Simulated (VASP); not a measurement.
# HfS2 (P-3m1) in VASP: G0W0 quasiparticle levels with PBE

Aim: the G0W0 quasiparticle levels of HfS2 with PBE.

Everything below comes from runs of VASP 6.6.1. Logs are shortened: lines on timing, memory, paths and dates and some standing lists are left out, and cuts for length are marked.

## (1) The cell of the first run

It takes space group P-3m1 (No. 164, trigonal). The conventional cell has a = 3.630 Å, b = 3.630 Å, c = 5.878 Å, α = 90.00°, β = 90.00°, γ = 120.00°. Within 3.4 Å of Hf (site symmetry -3m) lie 6 S at 2.54 Å. S (site symmetry 3m) has 3 Hf at 2.54 Å within 3.4 Å.

## (2) G0W0 quasiparticle levels, PBE

Contents of POSCAR:

```
HfS2
1.0
    3.6302959563      0.0000000000      0.0000000000
   -1.8151479781      3.1439285214      0.0000000000
    0.0000000000      0.0000000000      5.8783581538
Hf S
1 2
Direct
    0.0000000000      0.0000000000      0.0000000000
    0.3333333333      0.6666666667      0.2446279711
    0.6666666667      0.3333333333      0.7553720289
```

Contents of INCAR.step1:

```
SYSTEM = HfS2
PREC = Accurate
ENCUT = 500
EDIFF = 1E-8
ISMEAR = 0
SIGMA = 0.01
LREAL = .FALSE.
LASPH = .TRUE.
NELM = 100
ALGO = Normal
LWAVE = .TRUE.
LCHARG = .FALSE.
GGA = PE
```

Contents of INCAR.step2:

```
SYSTEM = HfS2
PREC = Accurate
ENCUT = 500
EDIFF = 1E-8
ISMEAR = 0
SIGMA = 0.01
LREAL = .FALSE.
LASPH = .TRUE.
NELM = 1
ALGO = Exact
LWAVE = .TRUE.
LCHARG = .FALSE.
GGA = PE
NBANDS = 50
LOPTICS = .TRUE.
ISTART = 1
```

Contents of INCAR.step3:

```
SYSTEM = HfS2
PREC = Accurate
ENCUT = 500
EDIFF = 1E-8
ISMEAR = 0
SIGMA = 0.01
LREAL = .FALSE.
LASPH = .TRUE.
ALGO = EVGW0
LWAVE = .FALSE.
LCHARG = .FALSE.
GGA = PE
NELMGW = 1
NBANDS = 50
ENCUTGW = 60
NOMEGA = 48
PRECFOCK = Fast
ISTART = 1
NBANDSGW = 20
```

Contents of KPOINTS:

```
regular mesh
0
G
  6 6 2
  0 0 0
```

Potentials or basis: VASP PAW PBE potentials, release 64 (Hf_sv_GW, S_GW).

On the command line:

```sh
> cat potpaw_PBE.64/Hf_sv_GW/POTCAR potpaw_PBE.64/S_GW/POTCAR > POTCAR
> cp INCAR.step1 INCAR
> mpirun -np 1 vasp_std > vasp.out
> cp INCAR.step2 INCAR
> mpirun -np 1 vasp_std > vasp.out
> cp INCAR.step3 INCAR
> mpirun -np 1 vasp_std > vasp.out
```

OUTCAR:

```text
SYSTEM = HfS2
   PREC = Accurate
   ENCUT = 500
   EDIFF = 1E-8
   ISMEAR = 0
   LREAL = .FALSE.
   LASPH = .TRUE.
   GGA = PE
   NELMGW = 1
   ENCUTGW = 60
   PRECFOCK = Fast
   ISTART = 1

 ion  position               nearest neighbor table
   1  0.000  0.000  0.000-   2 2.54   3 2.54   2 2.54   3 2.54   3 2.54   2 2.54
   2  0.333  0.667  0.245-   1 2.54   1 2.54   1 2.54
   3  0.667  0.333  0.755-   1 2.54   1 2.54   1 2.54

  LATTYP: Found a hexagonal cell.
 ALAT       =     3.6302959563
 C/A-ratio  =     1.6192503930

  Lattice vectors:

 A1 = (   3.6302959563,   0.0000000000,   0.0000000000)
 A2 = (  -1.8151479781,   3.1439285214,   0.0000000000)
 A3 = (   0.0000000000,   0.0000000000,   5.8783581538)

Analysis of symmetry for initial positions (statically):
=====================================================================
 Subroutine PRICEL returns:
 Original cell was already a primitive cell.

 Routine SETGRP: Setting up the symmetry group for a
 hexagonal supercell.

 Subroutine GETGRP returns: Found 12 space group operations
 (whereof 12 operations were pure point group operations)
 out of a pool of 24 trial point group operations.

The static configuration has the point symmetry D_3d.

Analysis of symmetry for dynamics (positions and initial velocities):
=====================================================================
 Subroutine PRICEL returns:
 Original cell was already a primitive cell.

 Routine SETGRP: Setting up the symmetry group for a
 hexagonal supercell.

 Subroutine GETGRP returns: Found 12 space group operations
 (whereof 12 operations were pure point group operations)
 out of a pool of 24 trial point group operations.

The dynamic configuration has the point symmetry D_3d.

 Subroutine INISYM returns: Found 12 space group operations
 (whereof 12 operations are pure point group operations),
 and found     1 'primitive' translations

----------------------------------------------------------------------------------------

                                     Primitive cell

  volume of cell :      67.0920

  direct lattice vectors                    reciprocal lattice vectors
     3.630295956  0.000000000  0.000000000     0.275459635  0.159036695  0.000000000
    -1.815147978  3.143928521  0.000000000     0.000000000  0.318073389  0.000000000
     0.000000000  0.000000000  5.878358154     0.000000000  0.000000000  0.170115528

  length of vectors
     3.630295956  3.630295956  5.878358154     0.318073389  0.318073389  0.170115528

  position of ions in fractional coordinates (direct lattice)
     0.000000000  0.000000000  0.000000000
     0.333333333  0.666666667  0.244627971
     0.666666667  0.333333333  0.755372029

  ion indices of the primitive-cell ions
   primitive index   ion index
                 1           1
                 2           2
                 3           3

----------------------------------------------------------------------------------------

 KPOINTS: regular mesh

Automatic generation of k-mesh.
 Grid dimensions read from file:
 generate k-points for:    6    6    2

 Generating k-lattice:

  Cartesian coordinates                     Fractional coordinates (reciprocal lattice)
     0.045909939  0.026506116  0.000000000     0.166666667  0.000000000  0.000000000
     0.000000000  0.053012232  0.000000000     0.000000000  0.166666667  0.000000000
     0.000000000  0.000000000  0.085057764     0.000000000  0.000000000  0.500000000

  Length of vectors
     0.053012232  0.053012232  0.085057764

  Shift w.r.t. Gamma in fractional coordinates (k-lattice)
     0.000000000  0.000000000  0.000000000

 Subroutine IBZKPT returns following result:
 ===========================================

 Found     14 irreducible k-points:

 Following reciprocal coordinates:
            Coordinates               Weight
  0.000000  0.000000  0.000000      1.000000
  0.166667  0.000000  0.000000      6.000000
  0.333333  0.000000  0.000000      6.000000
  0.500000  0.000000  0.000000      3.000000
  0.166667  0.166667  0.000000      6.000000
  0.333333  0.166667  0.000000     12.000000
  0.333333  0.333333  0.000000      2.000000
  0.000000  0.000000  0.500000      1.000000
  0.166667  0.000000  0.500000      6.000000
  0.333333  0.000000  0.500000      6.000000
  0.500000  0.000000  0.500000      3.000000
  0.166667  0.166667  0.500000      6.000000
  0.333333  0.166667  0.500000     12.000000
  0.333333  0.333333  0.500000      2.000000
   k-points           NKPTS =     14   k-points in BZ     NKDIM =     72   number of bands    NBANDS=     50
   number of dos      NEDOS =    301   number of ions     NIONS =      3
   total plane-waves  NPLWV =  37632
   dimension x,y,z NGX =    28 NGY =   28 NGZ =   48
   dimension x,y,z NGXF=    56 NGYF=   56 NGZF=   96
   ions per type =               1   2
   NGX,Y,Z   is equivalent  to a cutoff of  12.82, 12.82, 13.57 a.u.
   NGXF,Y,Z  is equivalent  to a cutoff of  25.64, 25.64, 27.15 a.u.
 SYSTEM =  HfS2
   PREC   = accura    normal or accurate (medium, high low for compatibility)
   ISTART =      1    job   : 0-new  1-cont  2-samecut
   ICHARG =      0    charge: 1-file 2-atom 10-const
   ISPIN  =      1    spin polarized calculation?
   LNONCOLLINEAR =      F non collinear calculations
   LSORBIT =      F    spin-orbit coupling
   LASPH  =      T    aspherical Exc in radial PAW
   ENCUT  =  500.0 eV  36.75 Ry    6.06 a.u.   6.62  6.62 10.72*2*pi/ulx,y,z
   NELM   =     60;   NELMIN=  2; NELMDL=  0     # of ELM steps
   EDIFF  = 0.1E-07   stopping-criterion for ELM
   LREAL  =      F    real-space projection
   EDIFFG = 0.1E-06   stopping-criterion for IOM
   NSW    =      0    number of steps for IOM
   IBRION =     -1    ionic relax: 0-MD 1-quasi-New 2-CG
   NFREE  =      0    steps in history (QN), initial steepest desc. (CG)
   ISIF   =      0    stress and relaxation
   ISYM   =      3    0-nonsym 1-usesym 2-fastsym
   POTIM  = 0.5000    time-step for ionic-motion
   TEBEG  =    0.0;   TEEND  =   0.0 temperature during run
   PSTRESS=    0.0 pullay stress
   NELECT =      24.0000    total number of electrons
   NUPDOWN=      -1.0000    fix difference up-down
   EMIN   =  10.00;   EMAX   =-10.00  energy-range for DOS
   EFERMI =   0.00;   METHOD = LEGACY
   ISMEAR =     0;   SIGMA  =   0.01  broadening in eV -4-tet -1-fermi 0-gaus
   EFERMI_NEDOS =   21; number of points for ismear=-14 and -15
   IALGO  =     38    algorithm
   IMIX   =      4    mixing-type and parameters
     AMIX     =   0.40;   BMIX     =  1.00
     AMIX_MAG =   1.60;   BMIX_MAG =  1.00
  volume/ion in A,a.u.               =      22.36       150.92
  Fermi-wavevector in a.u.,A,eV,Ry     =   1.162131  2.196109 18.375320  1.350548
  Thomas-Fermi vector in A             =   2.298695
   LORBIT       =      0    0 simple, 1 ext, 2 COOP (PROOUT), +10 PAW based schemes
   GGA     = PE    functional components
   LHFCALC =     T    Hartree Fock is set to
   PRECFOCK=fast      Normal, Fast or Accurate (Low or Medium for compatibility)
   ENCUT4O =  -1.0   cutoff for four orbital integrals eV
   NKREDX  =     1    reduce k-point grid by
   NKREDY  =     1    reduce k-point grid by
   NKREDZ  =     1    reduce k-point grid by
   AEXX    =    1.0000 exact exchange contribution
   HFSCREEN=    0.0000 screening length (either q_TF or 0.3 A-1)
   HFSCREENC=   0.0000 screening length for correlation (either q_TF or 0.3 A-1)
   ENCUTFOCK=  -1.0 apply spherical cutoff to Coloumb kernel
   IVDW    =     0    specifies the selected vdW correction
   LEPSILON=     F    determine dielectric tensor
   LRPA    =     F    only Hartree local field effects (RPA)
   LRPAFORCE           =     F    calculate RPA forces
   ENCUTGW             =  60.0    cutoff for response function in eV
   ENCUTGWSOFT         =  48.0    soft cutoff for Coulomb kernel in GW response function in eV
   ENCUTLF             =  -1.0    cutoff for local field effects
   NELMGW              =     1    number of iterations in solving QP/BSE equation
   NELMHF              =     1    number of iterations in the inner HF iteration
   NKREDLFX            =     1    NKREDLFY  =   1   NKREDLFZ  =   1
 non-spin polarized calculation
 Gauss-broadening in eV      SIGMA  =   0.01
  energy-cutoff  :      500.00
  volume of cell :       67.09
 maximum number of plane-waves:      1738
 NGX is ok and might be reduce to    28
  NGX = 16; NGY = 16; NGZ = 28
   NGX = 13   NGY = 13   NGZ = 21
 maximum number of plane-waves:        76
 NGX is ok and might be reduce to    10

 QP shifts <psi_nk| G(iteration)W_0 |psi_nk>: iteration 1
 for sc-GW calculations column KS-energies equals QP-energies in previous step
 and V_xc(KS)=  KS-energies - (<T + V_ion + V_H > + <T+V_H+V_ion>^1  + <V_x>^1)

 k-point   1 :       0.0000    0.0000    0.0000
  band No.  KS-energies  QP-energies   sigma(KS)   V_xc(KS)     V^pw_x(r,r')   Z            occupation Imag(sigma)

      1     -57.5444     -59.2548     -23.5683     -20.6673     -35.0798       0.5896       2.0000       2.3138
      2     -26.1683     -27.7063     -21.4074     -19.2172     -28.0100       0.7022       2.0000       1.0059
      3     -26.0517     -27.5934     -21.5092     -19.3387     -28.0395       0.7103       2.0000       0.8776
      4     -26.0517     -27.5934     -21.5092     -19.3387     -28.0395       0.7103       2.0000       0.8776
      5      -8.5352      -8.8901     -13.5624     -13.0584     -21.2195       0.7042       2.0000       1.9238
      6      -6.7969      -7.0582     -14.3664     -13.9948     -21.4953       0.7032       2.0000       1.5193
[... 12 lines left out ...]
     19      10.3423      11.1935      -8.5722      -9.6231      -4.9746       0.8100       0.0000      -0.3543
     20      14.0709      15.2924      -8.9342     -10.4496      -4.8418       0.8061       0.0000      -0.5470

 k-point   2 :       0.1667    0.0000    0.0000
  band No.  KS-energies  QP-energies   sigma(KS)   V_xc(KS)     V^pw_x(r,r')   Z            occupation Imag(sigma)

      1     -57.5428     -59.2567     -23.5696     -20.6685     -35.0797       0.5908       2.0000       2.3145
      2     -26.1588     -27.7009     -21.4190     -19.2275     -28.0127       0.7037       2.0000       0.9847
      3     -26.1006     -27.6420     -21.4664     -19.2901     -28.0411       0.7083       2.0000       0.9301
      4     -26.0626     -27.6063     -21.5025     -19.3287     -28.0416       0.7101       2.0000       0.8853
      5      -8.2231      -8.5705     -13.6989     -13.2055     -21.2378       0.7041       2.0000       1.8386
      6      -6.8515      -7.0984     -14.3560     -14.0042     -21.5181       0.7016       2.0000       1.5260
[... 12 lines left out ...]
     19      12.0308      13.1567      -9.6087     -11.0185      -5.6746       0.7986       0.0000      -0.4666
     20      13.8426      15.0850      -9.2391     -10.7882      -5.0745       0.8020       0.0000      -0.5575

 k-point   3 :       0.3333    0.0000    0.0000
  band No.  KS-energies  QP-energies   sigma(KS)   V_xc(KS)     V^pw_x(r,r')   Z            occupation Imag(sigma)

      1     -57.5396     -59.2613     -23.5723     -20.6712     -35.0791       0.5935       2.0000       2.3162
      2     -26.1974     -27.7459     -21.3841     -19.1959     -28.0453       0.7076       2.0000       1.0352
      3     -26.1393     -27.6866     -21.4441     -19.2487     -28.0187       0.7048       2.0000       0.9395
      4     -26.0845     -27.6301     -21.4882     -19.3086     -28.0447       0.7091       2.0000       0.9002
      5      -7.5354      -7.8367     -14.0261     -13.5957     -21.3499       0.7001       2.0000       1.6675
      6      -6.9334      -7.1672     -14.3436     -14.0089     -21.5359       0.6984       2.0000       1.5349
[... 12 lines left out ...]
     19      12.4650      13.5986      -9.8244     -11.2476      -5.6596       0.7966       0.0000      -0.5304
     20      13.7950      14.6893      -8.4099      -9.5229      -4.3412       0.8035       0.0000      -0.5018
[... 217 lines left out ...]
 k-point  13 :       0.3333    0.1667    0.5000
  band No.  KS-energies  QP-energies   sigma(KS)   V_xc(KS)     V^pw_x(r,r')   Z            occupation Imag(sigma)

      1     -57.5380     -59.2662     -23.5735     -20.6725     -35.0789       0.5957       2.0000       2.3172
      2     -26.2196     -27.7698     -21.3690     -19.1754     -28.0483       0.7067       2.0000       1.0544
      3     -26.1306     -27.6805     -21.4532     -19.2584     -28.0203       0.7062       2.0000       0.9237
      4     -26.1205     -27.6675     -21.4598     -19.2731     -28.0455       0.7075       2.0000       0.9343
      5      -7.1989      -7.4323     -14.2044     -13.8690     -21.5042       0.6960       2.0000       1.5947
      6      -6.8906      -7.1463     -14.3989     -14.0351     -21.5168       0.7030       2.0000       1.5120
[... 12 lines left out ...]
     19      12.0374      13.2229     -10.1937     -11.6844      -6.2155       0.7953       0.0000      -0.4843
     20      13.8884      15.0798      -9.2135     -10.7050      -5.0369       0.7988       0.0000      -0.5629

 k-point  14 :       0.3333    0.3333    0.5000
  band No.  KS-energies  QP-energies   sigma(KS)   V_xc(KS)     V^pw_x(r,r')   Z            occupation Imag(sigma)

      1     -57.5372     -59.2738     -23.5742     -20.6732     -35.0788       0.5986       2.0000       2.3176
      2     -26.1851     -27.7362     -21.4023     -19.2099     -28.0478       0.7075       2.0000       1.0111
      3     -26.1851     -27.7362     -21.4023     -19.2099     -28.0478       0.7075       2.0000       1.0111
      4     -26.1254     -27.6828     -21.4607     -19.2636     -28.0223       0.7089       2.0000       0.9105
      5      -6.9500      -7.1817     -14.3621     -14.0304     -21.5486       0.6983       2.0000       1.5316
      6      -6.9500      -7.1817     -14.3621     -14.0304     -21.5486       0.6983       2.0000       1.5316
[... 12 lines left out ...]
     19      13.2867      14.4850     -10.5630     -12.0655      -6.2393       0.7975       0.0000      -0.6343
     20      13.4586      14.6964      -9.8686     -11.4200      -5.4893       0.7979       0.0000      -0.6085
```

Run time: 7.3 min. Hardware: 1 thread of AMD EPYC 7R43 (Zen 3), shared host; peak memory 1.1 GiB.

What came out:

```yaml
Band_gap_on_the_k_mesh_mean-field_level: 1.04 eV, indirect (least direct gap 1.91 eV)
Quasiparticle_gap: 2.06 eV
Least_direct_quasiparticle_gap: 3.05 eV
```

Mean-field levels at points of the mesh, in eV from the valence-band top:
```csv
k point,band 10,band 11,band 12,band 13,band 14,band 15
"(0.00, 0.00, 0.00)",-0.11,-0.11,0.00,1.93,1.93,2.57
"(0.50, 0.00, 0.00)",-2.52,-1.98,-1.37,1.18,3.99,4.01
"(0.00, 0.00, 0.50)",-1.84,-0.25,-0.25,1.88,1.88,2.84
"(0.50, 0.00, 0.50)",-2.38,-1.11,-0.91,1.04,3.97,4.06
```

Caveat: the k points lie up to 0.53 Å⁻¹ apart; screening cutoff and mesh are small and nothing is extrapolated, so the quasiparticle values aren't converged; spin-orbit coupling is left out, which moves the levels of the heavy elements.

Follow-up:

The output of the VASP run above holds a warning:

```
Automatic setting of frequency mesh for GW failed. Frequency mesh
properly not suitable for determining QP energies. Consider
increasing number of kpoints.
```

The frequency grid, with NOMEGA = 48 and OMEGAMAX left to VASP, is too coarse for a Kohn–Sham gap of 1.04 eV. By default VASP stretches the grid to reach the deepest valence level, and Hf_sv_GW holds deep semicore states, so few points are left for the transitions near the gap. The warning speaks of k-points, but it appears when OMEGAMAX/NOMEGA is more than about half the Kohn–Sham gap, and a denser frequency grid ends it on the same k mesh.

The run was repeated with these lines in the INCAR, and nothing else changed:

```
NOMEGA = 96
OMEGAMAX = 30
```

The warning no longer appears. A third run, with NOMEGA = 192, tests whether that is enough.

|  | first run | second run | third run |
| --- | --- | --- | --- |
| quasiparticle gap (eV) | 2.06 | 1.86 | 1.84 |
| least direct quasiparticle gap (eV) | 3.05 | 2.83 | 2.81 |

The coarse grid made the gap 0.20 eV wider than the second run's. Refining further moves it by only 0.02 eV, so about 1.84 eV is the value to keep from these settings. The k mesh, the bands and the response cutoff are unchanged, so this says nothing about their convergence.

All runs used VASP 6.6.1, the later ones in a build with local bug fixes that don't change this comparison. The second took 251 s on one core of an Intel Xeon 6975P-C, on a shared host.
